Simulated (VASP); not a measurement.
# Ti: surface energy and work function by face, part 2 of 5

Which face of Ti is cheapest, and which holds its electrons hardest?

VASP 6.6.1; PBE; plane waves and PAW (Ti).

So far. Step 3 (The bulk reference, job self-consistent run, k-mesh …): The run ends at a pressure of -0.07 GPa.

**4. Relaxing the slab, 8 atoms, face Ti(0001)**

System of this step: Ti(0001). The cell holds 8 atoms: 8 Ti. Cell: a = 2.925 Å, b = 2.925 Å, c = 31.186 Å, α = 90.0°, β = 90.0°, γ = 60.0°. It derives from Ti. 8 layers of hcp Ti, cut at this functional's lattice. Vacuum lies along c.

All atoms relax at the fixed cell.

INCAR

```
SYSTEM = Ti
PREC = Normal
ENCUT = 320
EDIFF = 1E-05
NELM = 120
ISMEAR = 1
SIGMA = 0.15
LREAL = .FALSE.
ALGO = Fast
GGA = PE
NBANDS = 24
LASPH = .TRUE.
LORBIT = 11
LWAVE = .FALSE.
LCHARG = .FALSE.
KPAR = 4
IBRION = 2
NSW = 40
ISIF = 2
EDIFFG = -0.03
POTIM = 0.4
MAXMIX = 40
```

POSCAR

```
Ti
1.0
    2.9247316052      0.0000000000      0.0000000000
    1.4623658026      2.5328918694      0.0000000000
    0.0000000000      0.0000000000     31.1857930580
Ti
8
Direct
    0.6666666700      0.6666666700      0.2404941200
    0.0000000000      0.0000000000      0.3146386600
    0.6666666700      0.6666666700      0.3887832000
    0.0000000000      0.0000000000      0.4629277300
    0.6666666700      0.6666666700      0.5370722700
    0.0000000000      0.0000000000      0.6112168000
    0.6666666700      0.6666666700      0.6853613400
    0.0000000000      0.0000000000      0.7595058800
```

KPOINTS

```
Automatic mesh
0
Gamma
12 12 1
0 0 0
```

PAW data sets: Ti (PBE family, release 64).

Started as:

```
mpirun -np 4 vasp_std
```

The log of the run:

```text
[banner, memory and clock lines left out]
running    4 mpi-ranks, on    1 nodes
 distrk:  each k-point on    1 cores,    4 groups
 distr:  one band on    1 cores,    1 groups

 POSCAR found type information on POSCAR Ti
 POSCAR found :  1 types and       8 ions
 LDA part: xc-table for (Slater+PW92), standard interpolation
 POSCAR, INCAR and KPOINTS ok, starting setup
 FFT: planning ... GRIDC
 FFT: planning ... GRID_SOFT
 FFT: planning ... GRID
 WAVECAR not read
 entering main loop
       N       E                     dE             d eps       ncg     rms          rms(c)
DAV:   1     0.109076511935E+03    0.10908E+03   -0.77673E+03   912   0.736E+02
DAV:   2    -0.537353118608E+02   -0.16281E+03   -0.15262E+03  1008   0.194E+02
DAV:   3    -0.701449275391E+02   -0.16410E+02   -0.15358E+02  1368   0.597E+01
DAV:   4    -0.709564168315E+02   -0.81149E+00   -0.79110E+00  1440   0.148E+01
DAV:   5    -0.709838317114E+02   -0.27415E-01   -0.27093E-01  1408   0.241E+00    0.310E+01
RMM:   6    -0.998173985438E+02   -0.28834E+02   -0.55014E+01  1433   0.821E+01    0.223E+01
RMM:   7    -0.100511991341E+03   -0.69459E+00   -0.95919E+01  1125   0.558E+01    0.234E+01
RMM:   8    -0.603170371669E+02    0.40195E+02   -0.31526E+01   969   0.346E+01    0.930E+00
RMM:   9    -0.604425694809E+02   -0.12553E+00   -0.14772E+01  1088   0.139E+01    0.649E+00
RMM:  10    -0.637181416214E+02   -0.32756E+01   -0.23442E+01  1342   0.198E+01    0.804E+00
RMM:  11    -0.625826085240E+02    0.11355E+01   -0.69349E+00  1238   0.724E+00    0.838E+00
RMM:  12    -0.631151160562E+02   -0.53251E+00   -0.36730E+00  1364   0.335E+00    0.974E+00
RMM:  13    -0.639352112237E+02   -0.82010E+00   -0.37829E+00  1211   0.441E+00    0.106E+01
RMM:  14    -0.632517052241E+02    0.68351E+00   -0.20295E+00  1217   0.276E+00    0.102E+01
RMM:  15    -0.615179594314E+02    0.17337E+01   -0.14464E+00  1246   0.348E+00    0.795E+00
RMM:  16    -0.608419530523E+02    0.67601E+00   -0.15060E+00  1248   0.368E+00    0.660E+00
RMM:  17    -0.603669692174E+02    0.47498E+00   -0.15791E+00  1191   0.294E+00    0.519E+00
RMM:  18    -0.601111167843E+02    0.25585E+00   -0.50773E+00  1396   0.582E+00    0.231E+00
RMM:  19    -0.600709566863E+02    0.40160E-01   -0.94338E-01  1169   0.253E+00    0.121E+00
RMM:  20    -0.601345807610E+02   -0.63624E-01   -0.54997E-01  1267   0.985E-01    0.126E+00
RMM:  21    -0.601835888166E+02   -0.49008E-01   -0.19534E-01  1205   0.794E-01    0.179E+00
RMM:  22    -0.601473873840E+02    0.36201E-01   -0.56793E-02  1051   0.729E-01    0.117E+00
RMM:  23    -0.601479498295E+02   -0.56245E-03   -0.99045E-02  1107   0.600E-01    0.897E-01
RMM:  24    -0.601558488474E+02   -0.78990E-02   -0.71994E-02  1281   0.266E-01    0.878E-01
RMM:  25    -0.601653936277E+02   -0.95448E-02   -0.73104E-02  1240   0.114E-01    0.963E-01
RMM:  26    -0.601654050194E+02   -0.11392E-04   -0.26043E-02  1067   0.154E-01    0.922E-01
RMM:  27    -0.601579963599E+02    0.74087E-02   -0.17014E-02  1460   0.370E-01    0.583E-01
RMM:  28    -0.601583736992E+02   -0.37734E-03   -0.42324E-03  1180   0.166E-01    0.535E-01
RMM:  29    -0.601596755384E+02   -0.13018E-02   -0.27285E-03  1006   0.166E-01    0.549E-01
RMM:  30    -0.601580483749E+02    0.16272E-02   -0.36276E-03  1097   0.146E-01    0.516E-01
[...]
RMM:  54    -0.601638124262E+02   -0.20643E-03   -0.18893E-03   369   0.703E-03    0.637E-02
RMM:  55    -0.601639436864E+02   -0.13126E-03   -0.13006E-03   356   0.643E-03    0.645E-02
RMM:  56    -0.601639397375E+02    0.39489E-05   -0.98415E-04   734   0.240E-02    0.625E-02
RMM:  57    -0.601639596223E+02   -0.19885E-04   -0.64583E-04   690   0.152E-02    0.614E-02
RMM:  58    -0.601640235126E+02   -0.63890E-04   -0.47438E-04   575   0.923E-03    0.632E-02
RMM:  59    -0.601640919922E+02   -0.68480E-04   -0.36110E-04   591   0.101E-02    0.653E-02
RMM:  60    -0.601641310061E+02   -0.39014E-04   -0.23720E-04   522   0.683E-03    0.656E-02
RMM:  61    -0.601640961237E+02    0.34882E-04   -0.16955E-04   609   0.127E-02    0.648E-02
RMM:  62    -0.601640963389E+02   -0.21518E-06   -0.13085E-04   530   0.702E-03    0.640E-02
RMM:  63    -0.601641124515E+02   -0.16113E-04   -0.94650E-05   444   0.542E-03    0.644E-02
RMM:  64    -0.601641225639E+02   -0.10112E-04   -0.63284E-05   389   0.449E-03    0.648E-02
RMM:  65    -0.601641310144E+02   -0.84504E-05   -0.50029E-05   446   0.521E-03
|                                                                             |
|               ----> ADVICE to this user running VASP <----                  |
|                                                                             |
|     Your highest band is occupied at some k-points! Unless you are          |
|     performing a calculation for an insulator or semiconductor, without     |
|     unoccupied bands, you have included TOO FEW BANDS!! Please increase     |
|     the parameter NBANDS in file INCAR to ensure that the highest band      |
|     is unoccupied at all k-points. It is always recommended to include      |
|     a few unoccupied bands to accelerate the convergence of                 |
|     molecular-dynamics runs (even for insulators or semiconductors),        |
|     since the presence of unoccupied bands improves wavefunction            |
|     prediction and helps to suppress 'band-crossings'.                      |
|                                                                             |

   1 F= -.60164131E+02 E0= -.60163634E+02  d E =-.601641E+02
 curvature:   0.00 expect dE= 0.000E+00 dE for cont linesearch  0.000E+00
 trial: gam= 0.00000 g(F)=  0.562E-01 g(S)=  0.000E+00 ort = 0.000E+00 (trialstep = 0.100E+01)
 search vector abs. value=  0.562E-01
 bond charge predicted
       N       E                     dE             d eps       ncg     rms          rms(c)
DAV:   1    -0.602232080424E+02   -0.59085E-01   -0.18095E+00  1120   0.604E+00    0.533E-01
RMM:   2    -0.602321841141E+02   -0.89761E-02   -0.52154E-02   949   0.131E+00    0.656E-01
RMM:   3    -0.602227032720E+02    0.94808E-02   -0.50909E-02   929   0.117E+00    0.437E-01
RMM:   4    -0.602196259244E+02    0.30773E-02   -0.90525E-03  1050   0.386E-01    0.272E-01
RMM:   5    -0.602188271814E+02    0.79874E-03   -0.50904E-03   953   0.375E-01    0.266E-01
RMM:   6    -0.602188175284E+02    0.96529E-05   -0.23678E-03  1031   0.231E-01    0.222E-01
RMM:   7    -0.602191634149E+02   -0.34589E-03   -0.11773E-03  1116   0.101E-01    0.235E-01
RMM:   8    -0.602193978970E+02   -0.23448E-03   -0.30977E-04  1140   0.554E-02    0.240E-01
RMM:   9    -0.602195888121E+02   -0.19092E-03   -0.23284E-04  1006   0.452E-02    0.237E-01
RMM:  10    -0.602208181740E+02   -0.12294E-02   -0.26379E-03  1364   0.146E-01    0.227E-01
RMM:  11    -0.602218206092E+02   -0.10024E-02   -0.86981E-04  1240   0.821E-02    0.232E-01
RMM:  12    -0.602242615383E+02   -0.24409E-02   -0.19535E-03  1379   0.130E-01    0.266E-01
RMM:  13    -0.602235261937E+02    0.73534E-03   -0.19473E-04   986   0.572E-02    0.247E-01
RMM:  14    -0.602222877853E+02    0.12384E-02   -0.41181E-04  1058   0.700E-02    0.217E-01
RMM:  15    -0.602215380626E+02    0.74972E-03   -0.36581E-04  1127   0.757E-02    0.198E-01
RMM:  16    -0.602212268461E+02    0.31122E-03   -0.94034E-05   924   0.366E-02    0.191E-01
RMM:  17    -0.602207513783E+02    0.47547E-03   -0.17283E-04   999   0.426E-02    0.175E-01
RMM:  18    -0.602208415832E+02   -0.90205E-04   -0.16963E-05   619   0.168E-02    0.179E-01
RMM:  19    -0.602209013637E+02   -0.59781E-04   -0.48195E-06   561   0.106E-02    0.181E-01
RMM:  20    -0.602208467270E+02    0.54637E-04   -0.34190E-06   543   0.864E-03    0.179E-01
RMM:  21    -0.602209380189E+02   -0.91292E-04   -0.37534E-06   557   0.107E-02    0.182E-01
RMM:  22    -0.602189085076E+02    0.20295E-02   -0.14863E-02  1600   0.396E-01    0.941E-02
RMM:  23    -0.602187293265E+02    0.17918E-03   -0.52018E-04  1181   0.771E-02    0.686E-02
RMM:  24    -0.602187176853E+02    0.11641E-04   -0.82330E-05   938   0.443E-02    0.647E-02
RMM:  25    -0.602188554313E+02   -0.13775E-03   -0.33247E-04  1268   0.825E-02    0.712E-02
RMM:  26    -0.602190055144E+02   -0.15008E-03   -0.11216E-04   997   0.468E-02    0.884E-02
RMM:  27    -0.602186002766E+02    0.40524E-03   -0.15814E-03  1380   0.170E-01    0.257E-02
RMM:  28    -0.602186022210E+02   -0.19443E-05   -0.87196E-05   803   0.220E-02
|                                                                             |
|               ----> ADVICE to this user running VASP <----                  |
|                                                                             |
|     Your highest band is occupied at some k-points! Unless you are          |
|     performing a calculation for an insulator or semiconductor, without     |
|     unoccupied bands, you have included TOO FEW BANDS!! Please increase     |
|     the parameter NBANDS in file INCAR to ensure that the highest band      |
|     is unoccupied at all k-points. It is always recommended to include      |
|     a few unoccupied bands to accelerate the convergence of                 |
|     molecular-dynamics runs (even for insulators or semiconductors),        |
|     since the presence of unoccupied bands improves wavefunction            |
|     prediction and helps to suppress 'band-crossings'.                      |
|                                                                             |

   2 F= -.60218602E+02 E0= -.60218616E+02  d E =-.544712E-01
[...]
3 F= -.60278369E+02 E0= -.60278604E+02  d E =-.114238E+00
[...]
4 F= -.60280837E+02 E0= -.60281315E+02  d E =-.116706E+00
[...]
5 F= -.60281196E+02 E0= -.60281637E+02  d E =-.117065E+00
[...]
6 F= -.60282264E+02 E0= -.60282780E+02  d E =-.106829E-02
 ZBRENT: can't locate minimum, use default step
 trial-energy change:   -0.001068  1 .order   -0.001057   -0.001202   -0.000911
 step:   6.0044(harm=  6.2152)  dis= 0.01399  next Energy=   -60.283684 (dE=-0.249E-02)
 bond charge predicted
       N       E                     dE             d eps       ncg     rms          rms(c)
DAV:   1    -0.602873220963E+02   -0.50557E-02   -0.49469E-01   928   0.326E+00    0.377E-01
RMM:   2    -0.602834911347E+02    0.38310E-02   -0.64955E-03   931   0.636E-01    0.543E-02
RMM:   3    -0.602836766181E+02   -0.18548E-03   -0.25808E-03  1114   0.156E-01    0.276E-02
RMM:   4    -0.602836875678E+02   -0.10950E-04   -0.24507E-04  1079   0.674E-02    0.107E-02
RMM:   5    -0.602836887937E+02   -0.12260E-05   -0.84744E-05   905   0.304E-02
   7 F= -.60283689E+02 E0= -.60284288E+02  d E =-.249273E-02
 curvature:  -3.14 expect dE=-0.182E-03 dE for cont linesearch -0.281E-05
 trial: gam= 0.02526 g(F)=  0.581E-04 g(S)=  0.000E+00 ort = 0.269E-04 (trialstep = 0.240E+01)
 search vector abs. value=  0.600E-04
 reached required accuracy - stopping structural energy minimisation
```

It took 58 s on 4 MPI ranks of Intel Xeon 6975P-C (Granite Rapids), shared host; peak memory 0.76 GiB.

OUTCAR, selected parts (step 4):

```text
  LATTYP: Found a hexagonal cell.
 ALAT       =     2.9247316052
 C/A-ratio  =    10.6627879981

 Subroutine GETGRP returns: Found 12 space group operations
 (whereof  6 operations were pure point group operations)

The static configuration has the point symmetry C_3v.
 The point group associated with its full space group is D_3d.

 Found     19 irreducible k-points:

   k-points           NKPTS =     19   k-points in BZ     NKDIM =     19   number of bands    NBANDS=     24

   dimension x,y,z NGX =    14 NGY =   14 NGZ =  140
   dimension x,y,z NGXF=    28 NGYF=   28 NGZF=  280

   ENCUT  =  320.0 eV  23.52 Ry    4.85 a.u.   4.27  4.27 45.49*2*pi/ulx,y,z

   NELECT =      32.0000    total number of electrons

 E-fermi :   0.1748

 k-point     1 :       0.0000    0.0000    0.0000
  band No.  band energies     occupation
    ...
      6      -3.1070      2.00000
      7      -2.7184      2.00000
      8      -2.5474      2.00000
      9      -0.0764      2.03935
     10      -0.0633      2.04734
     11       0.3120     -0.02772
     12       0.3837     -0.06408
     13       0.5929     -0.00058
     14       0.6907     -0.00001
     15       0.7573     -0.00000
    ...

 k-point     2 :       0.0833    0.0000    0.0000
  band No.  band energies     occupation
    ...
      7      -2.5527      2.00000
      8      -2.3899      2.00000
      9      -0.1876      2.00334
     10      -0.1302      2.01433
     11       0.1158      1.61172
     12       0.2728      0.11492
     13       0.3934     -0.05902
     14       0.4438     -0.02936
     15       0.6017     -0.00043
     16       0.6588     -0.00005
    ...

  Total       -0.7556973     -0.7556973     -0.4682265     -0.0000000      0.0000000      0.0000000
  in kB       -5.2408173     -5.2408173     -3.2471859     -0.0000000      0.0000000      0.0000000
  external PRESSURE =      -4.5762735 kB  Pullay stress =       0.0000000 kB

  energy-cutoff  :      320.00
  volume of cell :      231.03
      direct lattice vectors                 reciprocal lattice vectors
     2.924731605  0.000000000  0.000000000     0.341911715 -0.197402821  0.000000000
     1.462365803  2.532891869  0.000000000     0.000000000  0.394805642  0.000000000
     0.000000000  0.000000000 31.185793058     0.000000000  0.000000000  0.032065883

 POSITION                                       TOTAL-FORCE (eV/Angst)
 -----------------------------------------------------------------------------------
      2.92473      1.68859      7.58884        -0.000000     -0.000000      0.006649
      1.46237      2.53289      9.73111         0.000000      0.000000      0.025066
      2.92473      1.68859     12.12202        -0.000000     -0.000000      0.007600
      0.00000      0.00000     14.42946        -0.000000      0.000000      0.004698
      2.92473      1.68859     16.75633         0.000000     -0.000000     -0.004698
      1.46237      2.53289     19.06377         0.000000      0.000000     -0.007600
      2.92473      1.68859     21.45468        -0.000000     -0.000000     -0.025066
      0.00000      0.00000     23.59695         0.000000     -0.000000     -0.006649
 -----------------------------------------------------------------------------------
    total drift:                                0.000001      0.000001     -0.000099

  FREE ENERGIE OF THE ION-ELECTRON SYSTEM (eV)
  ---------------------------------------------------
  free  energy   TOTEN  =       -60.2836887937 eV

  energy  without entropy=      -60.2854865522  energy(sigma->0) =      -60.28428805

 total charge
# of ion       s       p       d       tot
------------------------------------------
    1        0.565   0.450   2.388   3.403
    2        0.562   0.619   2.414   3.595
    3        0.547   0.585   2.366   3.498
    4        0.551   0.595   2.378   3.524
    5        0.551   0.595   2.378   3.524
    6        0.547   0.585   2.366   3.498
    7        0.562   0.619   2.414   3.595
    8        0.565   0.450   2.388   3.403
--------------------------------------------------
tot          4.451   4.497  19.092  28.039

[... 1 part as in an earlier step ...]

[... 7 further parts left out ...]
```

The run keeps the 12 symmetry operations of its start, so it cannot find a distortion of lower symmetry.

Step by step:

```csv
step,energy less that of the first step (eV),largest force (eV/Å)
1,0.0000,0.6434
2,-0.0545,0.5089
3,-0.1142,0.1885
4,-0.1167,0.0906
5,-0.1171,0.0587
6,-0.1181,0.0456
7,-0.1196,0.0251
```

The atoms that moved most (Å):

```csv
atom,dx,dy,dz,length
Ti1,0.000,0.000,0.089,0.089
Ti8,0.000,0.000,-0.089,0.089
Ti2,0.000,0.000,-0.081,0.081
Ti7,0.000,0.000,0.081,0.081
Ti5,0.000,0.000,0.007,0.007
Ti4,0.000,0.000,-0.007,0.007
```

Final coordinates:

```xyz
8
Lattice="2.9247 0.0000 0.0000 1.4624 2.5329 0.0000 0.0000 0.0000 31.1858" Properties=species:S:1:pos:R:3
Ti    2.9247    1.6886    7.5888
Ti    0.0000    0.0000    9.7311
Ti    2.9247    1.6886   12.1220
Ti    0.0000    0.0000   14.4295
Ti    2.9247    1.6886   16.7563
Ti    0.0000    0.0000   19.0638
Ti    2.9247    1.6886   21.4547
Ti    0.0000    0.0000   23.5969
```

Numbers from this step:

| Item | Value |
| --- | --- |
| electronic cycles | 122 |
| electrons | 32 |
| free energy (TOTEN) | -60.2837 eV |
| energy at zero smearing | -60.2843 eV |
| Fermi energy | 0.1748 eV |

The run ended after 7 ionic steps, 0.120 eV below its first step, once the forces on the free atoms met EDIFFG = -0.03.

The program warns that the highest band is occupied in this run, so too few bands may distort its numbers.

**A check: too few bands**

The log of the relaxation in step 4 has this warning:

```text
 -----------------------------------------------------------------------------
|                                                                             |
|               ----> ADVICE to this user running VASP <----                  |
|                                                                             |
|     Your highest band is occupied at some k-points! Unless you are          |
|     performing a calculation for an insulator or semiconductor, without     |
|     unoccupied bands, you have included TOO FEW BANDS!! Please increase     |
|     the parameter NBANDS in file INCAR to ensure that the highest band      |
|     is unoccupied at all k-points. It is always recommended to include      |
|     a few unoccupied bands to accelerate the convergence of                 |
|     molecular-dynamics runs (even for insulators or semiconductors),        |
|     since the presence of unoccupied bands improves wavefunction            |
|     prediction and helps to suppress 'band-crossings'.                      |
|                                                                             |
 -----------------------------------------------------------------------------
```

With 24 bands, the top one holds electrons at some k points. With no empty band above it, the run can't tell whether further states should hold some too. If they should, the Fermi level and all that follows from it are off.

The rerun has more bands. Changes to INCAR:

```diff
-NBANDS = 24
+NBANDS = 40
```

Started by `mpirun -np 4 vasp_std`, it ends with:

```text
RMM:   2    -0.602836020507E+02    0.37603E-02   -0.49158E-03  1533   0.350E-01    0.103E-02
RMM:   3    -0.602836423755E+02   -0.40325E-04   -0.41302E-04  1554   0.649E-02    0.174E-02
RMM:   4    -0.602836495360E+02   -0.71605E-05   -0.61497E-05  1532   0.282E-02
   6 F= -.60283650E+02 E0= -.60284284E+02  d E =-.237223E-02
 curvature:  -3.23 expect dE=-0.150E-03 dE for cont linesearch -0.230E-05
 trial: gam= 0.02871 g(F)=  0.464E-04 g(S)=  0.000E+00 ort = 0.234E-04 (trialstep = 0.238E+01)
 search vector abs. value=  0.483E-04
 reached required accuracy - stopping structural energy minimisation
```

Before and after:

| run | bands | energy (eV) | Fermi energy (eV) | wall time |
| --- | --- | --- | --- | --- |
| first run | 24 | -60.2843 | 0.175 | 58 s |
| the same again | 24 | -60.2843 | 0.173 | 92 s |
| test | 32 | -60.2844 | 0.172 | 56 s |
| rerun | 40 | -60.2843 | 0.173 | 54 s |

The last two rows agree within 0.001 eV, so these results are converged in this setting to about that. The warning on the bands is gone from the rerun's log. The first run was on 4 MPI ranks of Intel Xeon 6975P-C (Granite Rapids), shared host. The new runs used another build of VASP 6.6.1, on 4 MPI ranks of AMD EPYC (Zen 5) in a virtual machine, shared host.

The Fermi energy goes from 0.175 to 0.173 eV. The other numbers above are still those of the first settings.

(Part 2 of 5 ends here.)

[Lines on the potential files, build, host, timing and source positions are cut from VASP's logs without a mark.]

[Logs are printed without paths, hosts, clocks, repeated set-up lines and the standing remarks that a program may print on its own settings, such as how far it seeks lower states.]

[Hosts, paths, dates, database ids (printed as entryN), source tags and the programs' standing remarks are cut or masked in the printed files.]

[Runs that stopped without an error message from VASP are left out.]

[In band tables of VASP the shares of atoms and orbitals are scaled to a sum of 1 inside the atoms' spheres.]
